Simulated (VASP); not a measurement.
A run of VASP 6.6.1 is set up as follows.

The input INCAR:

```
ALGO     = Normal         # electronic algorithm
EDIFF    = 1E-6           # SCF threshold, eV
ENCUT    = 600            # plane-wave cutoff, eV
GGA      = PE             # functional
GGA_COMPAT= F            
ISIF     = 2              # what is computed and relaxed
ISMEAR   = 0              # smearing method
LASPH    = T              # aspherical terms in the spheres
LCHARG   = T              # write CHGCAR
LELF     = T              # ELF
LREAL    = F              # projectors in reciprocal space
LVHAR    = T            
LWAVE    = F              # write WAVECAR
NBANDS   = 22             # bands
NELM     = 120            # most SCF steps
PREC     = Accurate       # precision mode
SIGMA    = 0.02           # smearing width, eV
```

The input KPOINTS:

```
k-points
0
Gamma
  6 6 6
```

POSCAR

```
MgSi2N2
1.0
    3.0374484125      1.7536716586      3.4770111083
   -3.0374484125      1.7536716586      3.4770111083
    0.0000000000     -3.5073433172      3.4770111083
Mg Si N
1 2 2
Direct
    0.0000000000      0.0000000000      0.0000000000
    0.6605986425      0.6605986425      0.6605986425
    0.3394013575      0.3394013575      0.3394013575
    0.1868715912      0.1868715912      0.1868715912
    0.8131284088      0.8131284088      0.8131284088
```

Potentials or basis: VASP PAW PBE potentials, release 64 (Mg_sv, Si, N).

Run with:

```bash
$ cat potpaw_PBE.64/Mg_sv/POTCAR potpaw_PBE.64/Si/POTCAR potpaw_PBE.64/N/POTCAR > POTCAR
$ mpirun -np 1 vasp_std > vasp.out
```

**Question.** Predict the largest force.

**Answer.** 0.071 eV/Å.

**Question.** What does it give for the band gap on the k mesh?

**Answer.** 1.84 eV, indirect (least direct gap 1.89 eV).

Stress tensor (GPa, compression positive):
```
-0.11  0.00  0.00
 0.00 -0.11  0.00
 0.00  0.00  0.38
```

Caveat: the cutoff is under 1.25 times the usual one of these potentials, so pressure, stress and relaxed cells hold a basis-set (Pulay) error. A hybrid or GW would open this gap; PBE tends to underestimate it.

A second look at the settings:

A setting needs another look in the VASP run above. ENCUT = 600 eV leaves little margin over the default cutoff (ENMAX) of the Mg_sv potential. An incomplete basis shows most in the stress, where it acts as a false pressure (Pulay stress), and so also in a relaxed cell. The usual choice for stresses is about 1.3 times the largest ENMAX.

The run was repeated with this line in the INCAR, all else as before:

```
ENCUT = 650
```

|  | first run | second run |
| --- | --- | --- |
| pressure (GPa) | 0.05 | -0.03 |
| gap on the k mesh (eV) | 1.84 | 1.84 |
| largest force on an atom (eV/Å) | 0.071 | 0.072 |

Here the changes are small in absolute terms, which could only be known by checking.

Both runs used VASP 6.6.1, the later one in a build with local bug fixes that don't change this comparison. The second took 45 s on one core of an Intel Xeon 6975P-C, on a shared host.
